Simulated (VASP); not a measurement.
# PbSe (Clausthalite) (Fm-3m) in VASP: notebook

One crystal, PbSe (Clausthalite), is run at these levels: BLYP, PW91, PBE-EpsX, PBE; tasks: band structure, relaxation of cell and atoms, G0W0 quasiparticle levels.

Everything below comes from runs of VASP 6.6.1. Logs are shortened: lines on timing, memory, paths and dates and some standing lists are left out, and cuts for length are marked.

**The experiment to reproduce.**

From a printed reference work, monograph, for a bulk crystal of PbSe: band gap 0.28 eV (direct) at 300 K; band gap 0.15 eV (direct) at 4.2 K.

The runs below are set against these values where they give the same quantity.

## 1. Starting point

Symmetry: Fm-3m, No. 225, cubic system. Conventional cell: a = 6.121 Å, b = 6.121 Å, c = 6.121 Å, α = 90.00°, β = 90.00°, γ = 90.00°. Pb (site symmetry m-3m) has 6 Se at 3.06 Å as nearest neighbours. Se (site symmetry m-3m) has 6 Pb at 3.06 Å as nearest neighbours.

## 2. Band structure, BLYP

Contents of POSCAR:

```
PbSe
1.0
    0.0000000000      3.0606500000      3.0606500000
    3.0606500000      0.0000000000      3.0606500000
    3.0606500000      3.0606500000      0.0000000000
Pb Se
1 1
Direct
    0.0000000000      0.0000000000      0.0000000000
    0.5000000000      0.5000000000      0.5000000000
```

Contents of INCAR.step1:

```
AGGAC = 1.0 ; AGGAX = 1.0
ALDAC = 0.0 ; ALDAX = 1.0
ALGO = Normal ; EDIFF = 1E-6
ENCUT = 520 ; GGA = B5
ISIF = 2 ; ISMEAR = -1
LASPH = True ; LCHARG = True
LREAL = False ; LWAVE = False
NELM = 80 ; PREC = Accurate
SIGMA = 0.05
```

Contents of KPOINTS.step1:

```
k-points
0
Gamma
  8 8 8
```

Contents of INCAR.step2:

```
AGGAC = 1.0 ; AGGAX = 1.0
ALDAC = 0.0 ; ALDAX = 1.0
ALGO = Normal ; EDIFF = 1E-6
ENCUT = 520 ; GGA = B5
ICHARG = 11 ; ISIF = 2
ISMEAR = 0 ; LASPH = True
LCHARG = False ; LREAL = False
LWAVE = False ; NELM = 80
PREC = Accurate ; SIGMA = 0.05
```

Contents of KPOINTS.step2:

```
path GXWKGLUWLK,UX
10
line-mode
reciprocal
 0.0000000000  0.0000000000  0.0000000000  G
 0.5000000000  0.0000000000  0.5000000000  X

 0.5000000000  0.0000000000  0.5000000000  X
 0.5000000000  0.2500000000  0.7500000000  W

 0.5000000000  0.2500000000  0.7500000000  W
 0.3750000000  0.3750000000  0.7500000000  K

 0.3750000000  0.3750000000  0.7500000000  K
 0.0000000000  0.0000000000  0.0000000000  G

 0.0000000000  0.0000000000  0.0000000000  G
 0.5000000000  0.5000000000  0.5000000000  L

 0.5000000000  0.5000000000  0.5000000000  L
 0.6250000000  0.2500000000  0.6250000000  U

 0.6250000000  0.2500000000  0.6250000000  U
 0.5000000000  0.2500000000  0.7500000000  W

 0.5000000000  0.2500000000  0.7500000000  W
 0.5000000000  0.5000000000  0.5000000000  L

 0.5000000000  0.5000000000  0.5000000000  L
 0.3750000000  0.3750000000  0.7500000000  K

 0.6250000000  0.2500000000  0.6250000000  U
 0.5000000000  0.0000000000  0.5000000000  X
```

Potentials or basis: VASP PAW PBE potentials, release 64 (Pb_d, Se).

Run with:

```console
$ cat potpaw_PBE.64/Pb_d/POTCAR potpaw_PBE.64/Se/POTCAR > POTCAR
$ cp INCAR.step1 INCAR
$ cp KPOINTS.step1 KPOINTS
$ mpirun -np 1 vasp_std > vasp.out
$ cp INCAR.step2 INCAR
$ cp KPOINTS.step2 KPOINTS
$ mpirun -np 1 vasp_std > vasp.out
```

OUTCAR:

```text
EDIFF = 1E-6
   ENCUT = 520
   GGA = B5
   ICHARG = 11
   ISIF = 2
   ISMEAR = 0
   LASPH = True
   LREAL = False
   NELM = 80
   PREC = Accurate

 ion  position               nearest neighbor table
   1  0.000  0.000  0.000-   2 3.06   2 3.06   2 3.06   2 3.06   2 3.06   2 3.06
   2  0.500  0.500  0.500-   1 3.06   1 3.06   1 3.06   1 3.06   1 3.06   1 3.06

  LATTYP: Found a face centered cubic cell.
 ALAT       =     6.1213000000

  Lattice vectors:

 A1 = (   0.0000000000,   3.0606500000,   3.0606500000)
 A2 = (   3.0606500000,   0.0000000000,   3.0606500000)
 A3 = (   3.0606500000,   3.0606500000,   0.0000000000)

Analysis of symmetry for initial positions (statically):
=====================================================================
 Subroutine PRICEL returns:
 Original cell was already a primitive cell.

 Routine SETGRP: Setting up the symmetry group for a
 face centered cubic supercell.

 Subroutine GETGRP returns: Found 48 space group operations
 (whereof 48 operations were pure point group operations)
 out of a pool of 48 trial point group operations.

The static configuration has the point symmetry O_h .

Analysis of symmetry for dynamics (positions and initial velocities):
=====================================================================
 Subroutine PRICEL returns:
 Original cell was already a primitive cell.

 Routine SETGRP: Setting up the symmetry group for a
 face centered cubic supercell.

 Subroutine GETGRP returns: Found 48 space group operations
 (whereof 48 operations were pure point group operations)
 out of a pool of 48 trial point group operations.

The dynamic configuration has the point symmetry O_h .

 Subroutine INISYM returns: Found 48 space group operations
 (whereof 48 operations are pure point group operations),
 and found     1 'primitive' translations

----------------------------------------------------------------------------------------

                                     Primitive cell

  volume of cell :      57.3418

  direct lattice vectors                    reciprocal lattice vectors
     0.000000000  3.060650000  3.060650000    -0.163363991  0.163363991  0.163363991
     3.060650000  0.000000000  3.060650000     0.163363991 -0.163363991  0.163363991
     3.060650000  3.060650000  0.000000000     0.163363991  0.163363991 -0.163363991

  length of vectors
     4.328412740  4.328412740  4.328412740     0.282954733  0.282954733  0.282954733

  position of ions in fractional coordinates (direct lattice)
     0.000000000  0.000000000  0.000000000
     0.500000000  0.500000000  0.500000000

  ion indices of the primitive-cell ions
[... 82 lines left out ...]
   EMIN   =  10.00;   EMAX   =-10.00  energy-range for DOS
   EFERMI =   0.00;   METHOD = LEGACY
   ISMEAR =     0;   SIGMA  =   0.05  broadening in eV -4-tet -1-fermi 0-gaus
   EFERMI_NEDOS =   21; number of points for ismear=-14 and -15
   IALGO  =     38    algorithm
   IMIX   =      4    mixing-type and parameters
     AMIX     =   0.40;   BMIX     =  1.00
     AMIX_MAG =   1.60;   BMIX_MAG =  1.00
  volume/ion in A,a.u.               =      28.67       193.48
  Fermi-wavevector in a.u.,A,eV,Ry     =   1.152377  2.177676 18.068159  1.327972
  Thomas-Fermi vector in A             =   2.289028
   LORBIT       =      0    0 simple, 1 ext, 2 COOP (PROOUT), +10 PAW based schemes
   GGA     = B5    functional components
   LHFCALC =     F    Hartree Fock is set to
   AEXX    =    0.0000 exact exchange contribution
   IVDW    =     0    specifies the selected vdW correction
   LEPSILON=     F    determine dielectric tensor
   LRPA    =     F    only Hartree local field effects (RPA)
 non-spin polarized calculation
 Gauss-broadening in eV      SIGMA  =   0.05
  energy-cutoff  :      520.00
  volume of cell :       57.34
 maximum number of plane-waves:      1572

 number of electron      20.0000000 magnetization

 Free energy of the ion-electron system (eV)
  ---------------------------------------------------
  ext. energy  EPLUGINS =         0.00000000
  ---------------------------------------------------
  free energy    TOTEN  =        -8.02472790 eV

  energy without entropy =       -8.02472790  energy(sigma->0) =       -8.02472790

 E-fermi :   5.6989     XC(G=0):  -8.9486

 val. band max:        5.5013443909   @ k =   0.5000   0.5000   0.5000
 cond. band min:       5.8960499680   @ k =   0.5000   0.5000   0.5000
 fundamental gap:      0.3947055771
 Fermi energy:         5.6989260168

 k-point     1 :       0.0000    0.0000    0.0000
  band No.  band energies     occupation
      1     -11.3433      2.00000
      2     -11.3433      2.00000
      3     -11.3396      2.00000
      4     -11.3396      2.00000
      5     -11.3396      2.00000
      6      -8.0887      2.00000
      7      -0.9005      2.00000
      8       3.6313      2.00000
      9       3.6313      2.00000
     10       3.6313      2.00000
     11      10.1209      0.00000
     12      10.1209      0.00000
     13      10.1209      0.00000
     14      12.2334      0.00000
[... 377 lines left out ...]
      1     -11.4359      2.00000
      2     -11.3430      2.00000
      3     -11.3345      2.00000
      4     -11.3191      2.00000
      5     -11.2961      2.00000
      6      -6.6500      2.00000
      7      -2.6049      2.00000
      8       1.1619      2.00000
      9       1.6877      2.00000
     10       4.4212      2.00000
     11       7.6867      0.00000
     12      10.2224      0.00000
     13      10.7569      0.00000
     14      12.5820      0.00000

 [... further k-points ...]

------------------------ aborting loop because EDIFF is reached ----------------------------------------

  FORCE on cell =-STRESS in cart. coord.  units (eV):
  Direction    XX          YY          ZZ          XY          YZ          ZX
  --------------------------------------------------------------------------------------
  -------------------------------------------------------------------------------------
  Total        0.8619128      0.8619128      0.8619128     -0.0000000      0.0000000     -0.0000000
  in kB       24.0825749     24.0825749     24.0825749     -0.0000000      0.0000000     -0.0000000
  external PRESSURE =      24.0825749 kB  Pullay stress =       0.0000000 kB

 VOLUME and BASIS-vectors are now :
 -----------------------------------------------------------------------------
  energy-cutoff  :      520.00
  volume of cell :       57.34
      direct lattice vectors                 reciprocal lattice vectors
     0.000000000  3.060650000  3.060650000    -0.163363991  0.163363991  0.163363991
     3.060650000  0.000000000  3.060650000     0.163363991 -0.163363991  0.163363991
     3.060650000  3.060650000  0.000000000     0.163363991  0.163363991 -0.163363991

 POSITION                                       TOTAL-FORCE (eV/Angst)
 -----------------------------------------------------------------------------------
      0.00000      0.00000      0.00000         0.000000     -0.000000     -0.000000
      3.06065      3.06065      3.06065        -0.000000      0.000000      0.000000
 -----------------------------------------------------------------------------------
    total drift:                                0.000000     -0.000000     -0.000000

  FREE ENERGIE OF THE ION-ELECTRON SYSTEM (eV)
  ---------------------------------------------------
  free  energy   TOTEN  =        -8.0247279016 eV

  energy  without entropy=       -8.0247279012  energy(sigma->0) =       -8.02472790
```

OUTCAR.step1:

```text
EDIFF = 1E-6
   ENCUT = 520
   GGA = B5
   ISIF = 2
   ISMEAR = -1
[... 629 lines left out ...]
 -----------------------------------------------------------------------------------
      0.00000      0.00000      0.00000         0.000000     -0.000000     -0.000000
      3.06065      3.06065      3.06065        -0.000000      0.000000      0.000000
 -----------------------------------------------------------------------------------
    total drift:                                0.000000     -0.000000     -0.000000

  FREE ENERGIE OF THE ION-ELECTRON SYSTEM (eV)
  ---------------------------------------------------
  free  energy   TOTEN  =        -7.0285146850 eV

  energy  without entropy=       -7.0283676890  energy(sigma->0) =       -7.02844119
```

It took 60 s on 1 thread of Intel Xeon Platinum 8488C (Sapphire Rapids), shared host; peak memory 0.23 GiB.

What came out:

```yaml
Band_gap_on_the_k_mesh: 0.39 eV, direct
Band_gap_along_the_path: 0.39 eV, direct
```

Levels at the corners of the path, in eV from the valence-band top:
| point | band 7 | band 8 | band 9 | band 10 | band 11 | band 12 | band 13 | band 14 |
| --- | --- | --- | --- | --- | --- | --- | --- | --- |
| Γ | -6.40 | -1.87 | -1.87 | -1.87 | 4.62 | 4.62 | 4.62 | 6.73 |
| X | -7.49 | -4.89 | -3.20 | -3.20 | 4.01 | 5.53 | 5.53 | 6.03 |
| X | -7.49 | -4.89 | -3.20 | -3.20 | 4.01 | 5.53 | 5.53 | 6.03 |
| W | -8.10 | -4.16 | -4.16 | -0.79 | 1.88 | 5.03 | 5.03 | 7.83 |
| W | -8.10 | -4.16 | -4.16 | -0.79 | 1.88 | 5.03 | 5.03 | 7.83 |
| K | -8.12 | -4.49 | -2.69 | -2.36 | 3.44 | 3.96 | 5.46 | 6.03 |
| K | -8.12 | -4.49 | -2.69 | -2.36 | 3.44 | 3.96 | 5.46 | 6.03 |
| Γ | -6.40 | -1.87 | -1.87 | -1.87 | 4.62 | 4.62 | 4.62 | 6.73 |
| Γ | -6.40 | -1.87 | -1.87 | -1.87 | 4.62 | 4.62 | 4.62 | 6.73 |
| L | -8.85 | -1.44 | -1.44 | 0.00 | 0.39 | 1.69 | 1.69 | 8.88 |
| L | -8.85 | -1.44 | -1.44 | 0.00 | 0.39 | 1.69 | 1.69 | 8.88 |
| U | -8.12 | -4.49 | -2.69 | -2.36 | 3.44 | 3.96 | 5.46 | 6.03 |
| U | -8.12 | -4.49 | -2.69 | -2.36 | 3.44 | 3.96 | 5.46 | 6.03 |
| W | -8.10 | -4.16 | -4.16 | -0.79 | 1.88 | 5.03 | 5.03 | 7.83 |
| W | -8.10 | -4.16 | -4.16 | -0.79 | 1.88 | 5.03 | 5.03 | 7.83 |
| L | -8.85 | -1.44 | -1.44 | 0.00 | 0.39 | 1.69 | 1.69 | 8.88 |
| L | -8.85 | -1.44 | -1.44 | 0.00 | 0.39 | 1.69 | 1.69 | 8.88 |
| K | -8.12 | -4.49 | -2.69 | -2.36 | 3.44 | 3.96 | 5.46 | 6.03 |
| U | -8.12 | -4.49 | -2.69 | -2.36 | 3.44 | 3.96 | 5.46 | 6.03 |
| X | -7.49 | -4.89 | -3.20 | -3.20 | 4.01 | 5.53 | 5.53 | 6.03 |

Caveat: the log is that of the step along the path at fixed density, whose energy, stress, charges and moments have no meaning; the PAW data sets were made with another functional, which shifts forces and pressure a little; spin-orbit coupling is left out, which as a rule narrows the gap of such compounds by several tenths of an eV.

## 3. Band structure, PW91

Contents of INCAR:

```
SYSTEM = PbSe
  PREC = Accurate
  ENCUT = 520
  EDIFF = 1E-7
  ISMEAR = -1
  SIGMA = 0.05
  LREAL = .FALSE.
  LASPH = .TRUE.
  NELM = 60
  ALGO = Fast
  ISIF = 2
  LWAVE = .FALSE.
  LCHARG = .FALSE.
  GGA = 91
```

Contents of KPOINTS:

```
regular mesh
0
G
  8 8 8
  0 0 0
```

POSCAR is that of step 2.

Contents of KPOINTS_OPT:

```
path GXWKGLUWLK,UX
10
line-mode
reciprocal
 0.0000000000  0.0000000000  0.0000000000  G
 0.5000000000  0.0000000000  0.5000000000  X

 0.5000000000  0.0000000000  0.5000000000  X
 0.5000000000  0.2500000000  0.7500000000  W

 0.5000000000  0.2500000000  0.7500000000  W
 0.3750000000  0.3750000000  0.7500000000  K

 0.3750000000  0.3750000000  0.7500000000  K
 0.0000000000  0.0000000000  0.0000000000  G

 0.0000000000  0.0000000000  0.0000000000  G
 0.5000000000  0.5000000000  0.5000000000  L

 0.5000000000  0.5000000000  0.5000000000  L
 0.6250000000  0.2500000000  0.6250000000  U

 0.6250000000  0.2500000000  0.6250000000  U
 0.5000000000  0.2500000000  0.7500000000  W

 0.5000000000  0.2500000000  0.7500000000  W
 0.5000000000  0.5000000000  0.5000000000  L

 0.5000000000  0.5000000000  0.5000000000  L
 0.3750000000  0.3750000000  0.7500000000  K

 0.6250000000  0.2500000000  0.6250000000  U
 0.5000000000  0.0000000000  0.5000000000  X
```

Potentials or basis: VASP PAW PBE potentials, release 64 (Pb_d, Se).

Run with:

```console
$ cat potpaw_PBE.64/Pb_d/POTCAR potpaw_PBE.64/Se/POTCAR > POTCAR
$ mpirun -np 1 vasp_std > vasp.out
```

It took 43 s on 1 thread of Intel Xeon Platinum 8488C (Sapphire Rapids), shared host; peak memory 0.2 GiB.

It converged, with:

| Property | Result |
| --- | --- |
| Free energy | -8.2451 eV |
| Pressure | 2.4 GPa |
| Band gap on the k mesh | 0.27 eV, direct |
| Band gap along the path | 0.27 eV, direct |

Levels at the corners of the path, in eV from the valence-band top:
| point | band 6 | band 7 | band 8 | band 9 | band 10 | band 11 | band 12 | band 13 | band 14 |
| --- | --- | --- | --- | --- | --- | --- | --- | --- | --- |
| Γ | -13.60 | -6.30 | -1.90 | -1.90 | -1.90 | 4.68 | 4.68 | 4.68 | 6.51 |
| X | -12.16 | -7.38 | -5.00 | -3.25 | -3.25 | 3.69 | 5.58 | 5.58 | 6.02 |
| X | -12.16 | -7.38 | -5.00 | -3.25 | -3.25 | 3.69 | 5.58 | 5.58 | 6.02 |
| W | -12.13 | -8.02 | -4.25 | -4.25 | -0.81 | 1.86 | 4.93 | 4.93 | 7.71 |
| W | -12.13 | -8.02 | -4.25 | -4.25 | -0.81 | 1.86 | 4.93 | 4.93 | 7.71 |
| K | -12.17 | -8.04 | -4.60 | -2.75 | -2.41 | 3.37 | 3.99 | 5.41 | 5.81 |
| K | -12.17 | -8.04 | -4.60 | -2.75 | -2.41 | 3.37 | 3.99 | 5.41 | 5.81 |
| Γ | -13.60 | -6.30 | -1.90 | -1.90 | -1.90 | 4.68 | 4.68 | 4.68 | 6.51 |
| Γ | -13.60 | -6.30 | -1.90 | -1.90 | -1.90 | 4.68 | 4.68 | 4.68 | 6.51 |
| L | -12.53 | -8.81 | -1.48 | -1.48 | 0.00 | 0.27 | 1.67 | 1.67 | 8.54 |
| L | -12.53 | -8.81 | -1.48 | -1.48 | 0.00 | 0.27 | 1.67 | 1.67 | 8.54 |
| U | -12.17 | -8.04 | -4.60 | -2.75 | -2.41 | 3.37 | 3.99 | 5.41 | 5.81 |
| U | -12.17 | -8.04 | -4.60 | -2.75 | -2.41 | 3.37 | 3.99 | 5.41 | 5.81 |
| W | -12.13 | -8.02 | -4.25 | -4.25 | -0.81 | 1.86 | 4.93 | 4.93 | 7.71 |
| W | -12.13 | -8.02 | -4.25 | -4.25 | -0.81 | 1.86 | 4.93 | 4.93 | 7.71 |
| L | -12.53 | -8.81 | -1.48 | -1.48 | 0.00 | 0.27 | 1.67 | 1.67 | 8.54 |
| L | -12.53 | -8.81 | -1.48 | -1.48 | 0.00 | 0.27 | 1.67 | 1.67 | 8.54 |
| K | -12.17 | -8.04 | -4.60 | -2.75 | -2.41 | 3.37 | 3.99 | 5.41 | 5.81 |
| U | -12.17 | -8.04 | -4.60 | -2.75 | -2.41 | 3.37 | 3.99 | 5.41 | 5.81 |
| X | -12.16 | -7.38 | -5.00 | -3.25 | -3.25 | 3.69 | 5.58 | 5.58 | 6.02 |

Caveat: the PAW data sets were made with another functional, which shifts forces and pressure a little; spin-orbit coupling is left out, which as a rule narrows the gap of such compounds by several tenths of an eV.

(Continued in part 2 of 2.)
